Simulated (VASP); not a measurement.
# Ir in VASP: relaxation of the atoms with PBEsol

Aim: the relaxation of the atoms of Ir with PBEsol.

Program: VASP 6.6.1. These are calculated values, not measurements. Logs are shortened: lines on timing, memory, paths and dates and some standing lists are left out, and cuts for length are marked.

## (1) The cell of the first run

The cell holds a slab with vacuum, 5 atoms: a = 2.709 Å, b = 2.709 Å, c = 24.847 Å, α = 90.00°, β = 90.00°, γ = 120.00°.

## (2) Relaxation of the atoms, PBEsol

Input file INCAR:

```
ALGO = Normal
DIPOL = 0.5 0.5 0.500
EDIFF = 1E-7
EDIFFG = -0.01
ENCUT = 520
GGA = PS
IBRION = 2
IDIPOL = 3
ISIF = 2
ISMEAR = -1
LASPH = T
LCHARG = F
LDIPOL = T
LREAL = F
LWAVE = F
NELM = 100
NSW = 60
PREC = Accurate
SIGMA = 0.05
```

Input file KPOINTS:

```
k-points
0
Gamma
  14 14 1
```

Input file POSCAR:

```
Ir
1.0
    2.7088887786      0.0000000000      0.0000000000
   -1.3544443893      2.3459664983      0.0000000000
    0.0000000000      0.0000000000     24.8472000000
Ir
5
Direct
    0.8333333330      0.1666666670      0.3219679945
    0.1666666670      0.8333333330      0.4109839970
    0.5000000000      0.5000000000      0.5000000000
    0.8333333330      0.1666666670      0.5890160030
    0.1666666670      0.8333333330      0.6780320055
```

Potentials or basis: VASP PAW PBE potentials, release 64 (Ir).

Run with:

```console
$ cat potpaw_PBE.64/Ir/POTCAR > POTCAR
$ mpirun -np 1 vasp_std > vasp.out
```

OUTCAR:

```text
EDIFF = 1E-7
   EDIFFG = -0.01
   ENCUT = 520
   GGA = PS
   IBRION = 2
   ISIF = 2
   ISMEAR = -1
   LASPH = T
   LREAL = F
   NELM = 100
   NSW = 60
   PREC = Accurate

 ion  position               nearest neighbor table
   1  0.833  0.167  0.322-   2 2.71   2 2.71   2 2.71
   2  0.167  0.833  0.411-   1 2.71   1 2.71   1 2.71   3 2.71   3 2.71   3 2.71
   3  0.500  0.500  0.500-   2 2.71   4 2.71   2 2.71   4 2.71   2 2.71   4 2.71
   4  0.833  0.167  0.589-   5 2.71   5 2.71   5 2.71   3 2.71   3 2.71   3 2.71
   5  0.167  0.833  0.678-   4 2.71   4 2.71   4 2.71

  LATTYP: Found a hexagonal cell.
 ALAT       =     2.7088887786
 C/A-ratio  =     9.1724696105

  Lattice vectors:

 A1 = (   2.7088887786,   0.0000000000,   0.0000000000)
 A2 = (  -1.3544443893,   2.3459664983,   0.0000000000)
 A3 = (   0.0000000000,   0.0000000000,  24.8472000000)

Analysis of symmetry for initial positions (statically):
=====================================================================
 Subroutine PRICEL returns:
 Original cell was already a primitive cell.

 Routine SETGRP: Setting up the symmetry group for a
 hexagonal supercell.

 Subroutine GETGRP returns: Found 12 space group operations
 (whereof  4 operations were pure point group operations)
 out of a pool of 24 trial point group operations.

The static configuration has the point symmetry C_2h.
 The point group associated with its full space group is D_3d.

Analysis of symmetry for dynamics (positions and initial velocities):
=====================================================================
 Subroutine PRICEL returns:
 Original cell was already a primitive cell.

 Routine SETGRP: Setting up the symmetry group for a
 hexagonal supercell.

 Subroutine GETGRP returns: Found 12 space group operations
 (whereof  4 operations were pure point group operations)
 out of a pool of 24 trial point group operations.

The dynamic configuration has the point symmetry C_2h.
 The point group associated with its full space group is D_3d.

 Subroutine INISYM returns: Found 12 space group operations
 (whereof  4 operations are pure point group operations),
 and found     1 'primitive' translations

----------------------------------------------------------------------------------------

                                     Primitive cell

  volume of cell :     157.9030

  direct lattice vectors                    reciprocal lattice vectors
     2.708888779  0.000000000  0.000000000     0.369155060  0.213131773  0.000000000
    -1.354444389  2.345966498  0.000000000     0.000000000  0.426263547  0.000000000
     0.000000000  0.000000000 24.847200000     0.000000000  0.000000000  0.040245983

  length of vectors
     2.708888779  2.708888779 24.847200000     0.426263547  0.426263547  0.040245983

  position of ions in fractional coordinates (direct lattice)
     0.833333333  0.166666667  0.321967994
     0.166666667  0.833333333  0.410983997
     0.500000000  0.500000000  0.500000000
     0.833333333  0.166666667  0.589016003
     0.166666667  0.833333333  0.678032006

  ion indices of the primitive-cell ions
   primitive index   ion index
                 1           1
                 2           2
                 3           3
                 4           4
                 5           5

----------------------------------------------------------------------------------------

 KPOINTS: k-points

Automatic generation of k-mesh.
 Grid dimensions read from file:
 generate k-points for:   14   14    1

 Generating k-lattice:

  Cartesian coordinates                     Fractional coordinates (reciprocal lattice)
     0.026368219  0.015223698  0.000000000     0.071428571  0.000000000  0.000000000
     0.000000000  0.030447396  0.000000000     0.000000000  0.071428571  0.000000000
     0.000000000  0.000000000  0.040245983     0.000000000  0.000000000  1.000000000

  Length of vectors
     0.030447396  0.030447396  0.040245983

  Shift w.r.t. Gamma in fractional coordinates (k-lattice)
     0.000000000  0.000000000  0.000000000

 Subroutine IBZKPT returns following result:
 ===========================================

 Found     24 irreducible k-points:

 Following reciprocal coordinates:
            Coordinates               Weight
  0.000000  0.000000  0.000000      1.000000
  0.071429  0.000000  0.000000      6.000000
  0.142857  0.000000  0.000000      6.000000
  0.214286  0.000000  0.000000      6.000000
  0.285714  0.000000  0.000000      6.000000
  0.357143  0.000000  0.000000      6.000000
[... 16 lines left out ...]
  0.285714  0.285714  0.000000      6.000000
  0.357143  0.285714  0.000000      6.000000
   k-points           NKPTS =     24   k-points in BZ     NKDIM =     24   number of bands    NBANDS=     27
   number of dos      NEDOS =    301   number of ions     NIONS =      5
   total plane-waves  NPLWV =  76800
   dimension x,y,z NGX =    20 NGY =   20 NGZ =  192
   dimension x,y,z NGXF=    40 NGYF=   40 NGZF=  384
   ions per type =               5
   NGX,Y,Z   is equivalent  to a cutoff of  12.27, 12.27, 12.85 a.u.
   NGXF,Y,Z  is equivalent  to a cutoff of  24.55, 24.55, 25.69 a.u.
 SYSTEM =  unknown system
   PREC   = accura    normal or accurate (medium, high low for compatibility)
   ISTART =      0    job   : 0-new  1-cont  2-samecut
   ICHARG =      2    charge: 1-file 2-atom 10-const
   ISPIN  =      1    spin polarized calculation?
   LNONCOLLINEAR =      F non collinear calculations
   LSORBIT =      F    spin-orbit coupling
   LASPH  =      T    aspherical Exc in radial PAW
   ENCUT  =  520.0 eV  38.22 Ry    6.18 a.u.   5.04  5.04 46.20*2*pi/ulx,y,z
   NELM   =    100;   NELMIN=  2; NELMDL= -5     # of ELM steps
   EDIFF  = 0.1E-06   stopping-criterion for ELM
   LREAL  =      F    real-space projection
   EDIFFG = -.1E-01   stopping-criterion for IOM
   NSW    =     60    number of steps for IOM
   IBRION =      2    ionic relax: 0-MD 1-quasi-New 2-CG
   NFREE  =      1    steps in history (QN), initial steepest desc. (CG)
   ISIF   =      2    stress and relaxation
   ISYM   =      2    0-nonsym 1-usesym 2-fastsym
   POTIM  = 0.5000    time-step for ionic-motion
   TEBEG  =    0.0;   TEEND  =   0.0 temperature during run
   PSTRESS=    0.0 pullay stress
   NELECT =      45.0000    total number of electrons
   NUPDOWN=      -1.0000    fix difference up-down
   EMIN   =  10.00;   EMAX   =-10.00  energy-range for DOS
   EFERMI =   0.00;   METHOD = LEGACY
   ISMEAR =    -1;   SIGMA  =   0.05  broadening in eV -4-tet -1-fermi 0-gaus
   EFERMI_NEDOS =   21; number of points for ismear=-14 and -15
   IALGO  =     38    algorithm
   IMIX   =      4    mixing-type and parameters
     AMIX     =   0.40;   BMIX     =  1.00
     AMIX_MAG =   1.60;   BMIX_MAG =  1.00
  volume/ion in A,a.u.               =      31.58       213.12
  Fermi-wavevector in a.u.,A,eV,Ry     =   1.077330  2.035859 15.791472  1.160640
  Thomas-Fermi vector in A             =   2.213239
   LORBIT       =      0    0 simple, 1 ext, 2 COOP (PROOUT), +10 PAW based schemes
   GGA     = PS    functional components
   LHFCALC =     F    Hartree Fock is set to
   AEXX    =    0.0000 exact exchange contribution
   IVDW    =     0    specifies the selected vdW correction
   LEPSILON=     F    determine dielectric tensor
   LRPA    =     F    only Hartree local field effects (RPA)
 conjugate gradient relaxation of ions
 non-spin polarized calculation
  energy-cutoff  :      520.00
  volume of cell :      157.90
 maximum number of plane-waves:      4293
   NGX = 11   NGY = 11   NGZ = 93

--------------------------------------- Ionic step        1  -------------------------------------------

 number of electron      45.0000002 magnetization

 Free energy of the ion-electron system (eV)
  ---------------------------------------------------
  ext. energy  EPLUGINS =         0.00000000
  ---------------------------------------------------
  free energy    TOTEN  =       -46.96781450 eV

  energy without entropy =      -46.91727002  energy(sigma->0) =      -46.94254226

------------------------ aborting loop because EDIFF is reached ----------------------------------------

  FORCE on cell =-STRESS in cart. coord.  units (eV):
  Direction    XX          YY          ZZ          XY          YZ          ZX
  --------------------------------------------------------------------------------------
  -------------------------------------------------------------------------------------
  Total       -4.7086486     -4.7086486     -2.4171290      0.0000000      0.0000000      0.0000000
  in kB      -47.7767305    -47.7767305    -24.5256187      0.0000000      0.0000000      0.0000000
  external PRESSURE =     -40.0263599 kB  Pullay stress =       0.0000000 kB
[... 143 lines left out ...]
--------------------------------------- Ionic step        5  -------------------------------------------

 number of electron      45.0000001 magnetization

 dipolmoment           0.000000      0.000000     -0.000000 electrons x Angstroem

------------------------ aborting loop because EDIFF is reached ----------------------------------------

  FORCE on cell =-STRESS in cart. coord.  units (eV):
  Direction    XX          YY          ZZ          XY          YZ          ZX
  --------------------------------------------------------------------------------------
  -------------------------------------------------------------------------------------
  Total       -3.9794150     -3.9794150     -0.2567612      0.0000000      0.0000000      0.0000000
  in kB      -40.3774953    -40.3774953     -2.6052510      0.0000000      0.0000000      0.0000000
  external PRESSURE =     -27.7867472 kB  Pullay stress =       0.0000000 kB
[... 26 lines left out ...]
--------------------------------------- Ionic step        6  -------------------------------------------

 number of electron      45.0000001 magnetization

 dipolmoment           0.000000      0.000000      0.000000 electrons x Angstroem

 Free energy of the ion-electron system (eV)
  ---------------------------------------------------
  ext. energy  EPLUGINS =         0.00000000
  ---------------------------------------------------
  free energy    TOTEN  =       -46.98746137 eV

  energy without entropy =      -46.93868202  energy(sigma->0) =      -46.96307170

 E-fermi :   1.3933     XC(G=0):  -7.0511

 val. band max:        1.3690131985   @ k =   0.0714   0.0714   0.0000
 cond. band min:       1.3955813586   @ k =   0.5000   0.0000   0.0000
 fundamental gap:      0.0265681600
 Fermi energy:         1.3933473524

 k-point     1 :       0.0000    0.0000    0.0000
  band No.  band energies     occupation
      1      -9.4250      2.00000
      2      -8.3706      2.00000
      3      -7.1367      2.00000
      4      -6.5225      2.00000
      5      -6.4425      2.00000
      6      -2.7629      2.00000
[... 709 lines left out ...]
     26       6.5946      0.00000
     27       6.7031      0.00000

------------------------ aborting loop because EDIFF is reached ----------------------------------------

 vacuum level on the upper side and lower side of the slab       (xc-potential included)        -0.027        -0.027

  FORCE on cell =-STRESS in cart. coord.  units (eV):
  Direction    XX          YY          ZZ          XY          YZ          ZX
  --------------------------------------------------------------------------------------
  -------------------------------------------------------------------------------------
  Total       -3.9095898     -3.9095898     -0.0142789     -0.0000000     -0.0000000      0.0000000
  in kB      -39.6690076    -39.6690076     -0.1448817     -0.0000000     -0.0000000      0.0000000
  external PRESSURE =     -26.4942990 kB  Pullay stress =       0.0000000 kB
[... 20 lines left out ...]
  FREE ENERGIE OF THE ION-ELECTRON SYSTEM (eV)
  ---------------------------------------------------
  free  energy   TOTEN  =       -46.9874613721 eV

  energy  without entropy=      -46.9386820200  energy(sigma->0) =      -46.96307170

 reached required accuracy - stopping structural energy minimisation

 vacuum level on the upper side and lower side of the slab         7.047         7.047
```

It took 5.1 min on 1 thread of Intel Xeon 6975P-C (Granite Rapids), shared host; peak memory 0.31 GiB.

What came out:

- Free energy: -46.9875 eV
- Energy gained by relaxing: 3.9 meV/atom
- Ionic steps: 6
- Largest force after relaxing: 0.007 eV/Å

Forces in eV/Å, atoms in the order of the input:
```
Ir   0.000  0.000 -0.006
Ir   0.000  0.000  0.007
Ir   0.000  0.000  0.000
Ir   0.000  0.000 -0.007
Ir   0.000  0.000  0.006
```

The path:
```
step  energy change (eV)  largest force (eV/Å)  pressure (GPa)
   1              0.0000                0.4482           -4.00
   2             -0.0152                0.1520           -3.35
   3             -0.0152                0.1189           -3.39
   4             -0.0172                0.0911           -3.21
   5             -0.0195                0.0265           -2.78
   6             -0.0196                0.0066           -2.65
```

Final structure:
```
Ir
1.0
     2.70889    0.00000    0.00000
    -1.35444    2.34597    0.00000
     0.00000    0.00000   24.84720
Ir
5
Cartesian
  2.0317 0.3910 8.0440
  -0.6772 1.9550 10.2131
  0.6772 1.1730 12.4236
  2.0317 0.3910 14.6341
  -0.6772 1.9550 16.8032
```

Levels at points of the mesh, in eV from the Fermi level:
| k point | band 20 | band 21 | band 22 | band 23 | band 24 | band 25 |
| --- | --- | --- | --- | --- | --- | --- |
| (0.00, 0.00, 0.00) | -1.16 | -1.16 | -1.05 | -1.05 | -0.49 | -0.49 |
| (0.50, 0.00, 0.00) | 0.81 | 0.85 | 1.01 | 1.12 | 1.34 | 1.68 |

Caveat: the highest band isn't always empty, so the run may have too few bands; the PAW data sets were made with another functional, which shifts forces and pressure a little; spin-orbit coupling is left out, which moves the levels of the heavy elements.

Refining the calculation:

The output of the VASP run above holds a warning:

```
Your highest band is occupied at some k-points! Unless you are
performing a calculation for an insulator or semiconductor, without
unoccupied bands, you have included TOO FEW BANDS!! Please increase
the parameter NBANDS in file INCAR to ensure that the highest band
is unoccupied at all k-points. It is always recommended to include
a few unoccupied bands to accelerate the convergence of
molecular-dynamics runs (even for insulators or semiconductors),
since the presence of unoccupied bands improves wavefunction
prediction and helps to suppress 'band-crossings'.
```

With 27 bands the highest one wasn't always empty. A run without an empty band can't tell whether further states should be occupied, and if they should, its results are off.

The run was repeated with this line in the INCAR, and nothing else changed:

```
NBANDS = 38
```

The warning no longer appears.

|  | first run | second run |
| --- | --- | --- |
| energy per atom, σ → 0 (eV) | -9.3926 | -9.3926 |
| pressure (GPa) | -2.65 | -2.65 |

Here the values hardly move, which could only be known by checking.

Both runs used VASP 6.6.1, the later one in a build with local bug fixes. The second took 8.1 min on one core of an Intel Xeon 6975P-C, on a shared host.
